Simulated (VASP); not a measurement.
Here is a VASP 6.6.1 calculation.

The input POSCAR:

```
Cu3N
1.0
    3.8070000000      0.0000000000      0.0000000000
    0.0000000000      3.8070000000      0.0000000000
    0.0000000000      0.0000000000      3.8070000000
Cu N
3 1
Direct
    0.0000000000      0.0000000000      0.5000000000
    0.0000000000      0.5000000000      0.0000000000
    0.5000000000      0.0000000000      0.0000000000
    0.0000000000      0.0000000000      0.0000000000
```

Contents of INCAR.step1:

```
SYSTEM = Cu3N
PREC = Accurate ; ENCUT = 450
EDIFF = 1E-8 ; ISMEAR = 0
SIGMA = 0.01 ; LREAL = .False.
LASPH = .True. ; NELM = 80
ALGO = Normal ; LWAVE = .True.
LCHARG = .False.
```

The input INCAR.step2:

```
SYSTEM = Cu3N
PREC = Accurate ; ENCUT = 450
EDIFF = 1E-8 ; ISMEAR = 0
SIGMA = 0.01 ; LREAL = .False.
LASPH = .True. ; NELM = 1
ALGO = Exact ; LWAVE = .True.
LCHARG = .False. ; NBANDS = 144
LOPTICS = .True. ; ISTART = 1
```

File INCAR.step3:

```
SYSTEM = Cu3N
PREC = Accurate ; ENCUT = 450
EDIFF = 1E-8 ; ISMEAR = 0
SIGMA = 0.01 ; LREAL = .False.
LASPH = .True. ; ALGO = EVGW0
LWAVE = .False. ; LCHARG = .False.
NELMGW = 4 ; NBANDS = 144
ENCUTGW = 100 ; NOMEGA = 64
PRECFOCK = Fast ; ISTART = 1
NBANDSGW = 27
```

The input KPOINTS:

```
regular mesh
0
Gamma
  4 4 4
  0 0 0
```

Potentials or basis: VASP PAW LDA potentials, release 64 (Cu_GW, N_GW).

Run with:

```bash
$ cat potpaw_LDA.64/Cu_GW/POTCAR potpaw_LDA.64/N_GW/POTCAR > POTCAR
$ cp INCAR.step1 INCAR
$ mpirun -np 1 vasp_std > vasp.out
$ cp INCAR.step2 INCAR
$ mpirun -np 1 vasp_std > vasp.out
$ cp INCAR.step3 INCAR
$ mpirun -np 1 vasp_std > vasp.out
```

Problem. Predict the quasiparticle gap.

Solution. 0.42 eV.

Problem. Predict the least direct quasiparticle gap.

Solution. 1.02 eV.

Problem. Predict the band gap on the k mesh, mean-field level.

Solution. 0.16 eV, indirect (least direct gap 0.69 eV).

Quasiparticle gap after each update of the energies (eV): 0.36, 0.40, 0.42, 0.42

Caveat: screening cutoff and mesh are small and nothing is extrapolated, so the quasiparticle values aren't converged. A k mesh can miss the band edges.

Time and hardware: the VASP run behind this (4 atoms in its input) took 17 min (wall time) on one MPI rank of Intel Xeon Platinum 8488C (Sapphire Rapids). The host was shared with other jobs.

A closer look at the VASP input:

There is a warning in the output of the VASP run above:

```
Automatic setting of frequency mesh for GW failed. Frequency mesh
properly not suitable for determining QP energies. Consider
increasing number of kpoints.
```

The frequency grid, with NOMEGA = 64 and OMEGAMAX left to VASP, is too coarse for a Kohn–Sham gap of 0.16 eV. The warning speaks of k-points, but it appears when OMEGAMAX/NOMEGA is more than about half the Kohn–Sham gap, and a denser frequency grid ends it on the same k mesh.

So the calculation was run again with these lines in the INCAR, all else as before:

```
NOMEGA = 400
OMEGAMAX = 30
```

The warning no longer appears. A third run, with NOMEGA = 608, tests whether that is enough.

|  | first run | second run | third run |
| --- | --- | --- | --- |
| quasiparticle gap (eV) | 0.42 | 0.41 | 0.41 |
| least direct quasiparticle gap (eV) | 1.02 | 1.01 | 1.01 |

Here the coarse grid did little harm: the three values of the gap lie within 0.01 eV, and those of the direct gap within 0.01 eV. That could only be known by checking. The k mesh, the bands and the response cutoff are unchanged, so this says nothing about their convergence.

All runs used VASP 6.6.1, the later ones in a build with local bug fixes that don't change this comparison. The second took 18 min on one core of an Intel Xeon 6975P-C, on a shared host.
